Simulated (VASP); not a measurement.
The system is MgO.

```
CELL_PARAMETERS angstrom
2.98209 0.00000 0.00000
-1.49105 2.58257 0.00000
0.00000 0.00000 2.59929
ATOMIC_POSITIONS crystal
Mg 0.00000 0.00000 0.00000
O 0.33333 0.66667 0.50000
```

This cell differs from its parent crystal: strain +0.015 along x and y, -0.030 along z.

Base run:

```yaml
Program: VASP 6.6.1
Functional: LDA
Potentials_or_basis: VASP PAW LDA potentials, release 64 (Mg_sv, O)
Cutoff: 600 eV
k_mesh: 9 × 9 × 8
Occupations: gaussian, width 0.05 eV
Spin: no spin polarisation
```

Its results: band gap on the k mesh 2.66 eV, indirect (least direct gap 2.98 eV); pressure -7.9 GPa.

Q: The run is repeated on the same cell with these changes: potentials or basis from VASP PAW LDA potentials, release 64 (Mg_sv, O) to VASP PAW LDA potentials, release 64 (Mg, O); cutoff from 600 eV to 520 eV; further incar settings from ALGO = Normal; EDIFF = 1e-06; NBANDS = 15 to ALGO = Normal; EDIFF = 1e-07; NBANDS = 11; valence electrons from 16 to 8. What comes out?

A: Band gap on the k mesh 2.63 eV, indirect (least direct gap 2.96 eV); pressure -9.7 GPa.

Caveats: the cutoff is under 1.25 times the usual one of these potentials, so pressure, stress and relaxed cells hold a basis-set (Pulay) error (some runs).

A k mesh can miss the band edges.

Follow-up:

There is a fault in the input of one of the VASP runs behind these results (MgO, LDA, 9×9×8 mesh, Mg_sv). ENCUT = 600 eV leaves little margin over the default cutoff (ENMAX) of the Mg_sv potential. An incomplete basis shows most in the stress, where it acts as a false pressure (Pulay stress), and so also in a relaxed cell. The usual choice for stresses is about 1.3 times the largest ENMAX.

The run was repeated with this line in the INCAR, all else as before:

```
ENCUT = 650
```

|  | first run | second run |
| --- | --- | --- |
| pressure (GPa) | -7.94 | -8.27 |
| gap on the k mesh (eV) | 2.66 | 2.65 |

With the change the pressure falls by 0.33 GPa. As far as this setting goes, the second run's values are the better ones. The other settings and the input cell are as before, and weren't tested.

Both runs used VASP 6.6.1, the later one in a build with local bug fixes that don't change this comparison. The second took 12 s on one core of an Intel Xeon Platinum 8259CL, on a shared host.

The runs were launched with `mpirun -np 1 vasp_std > vasp.out`.
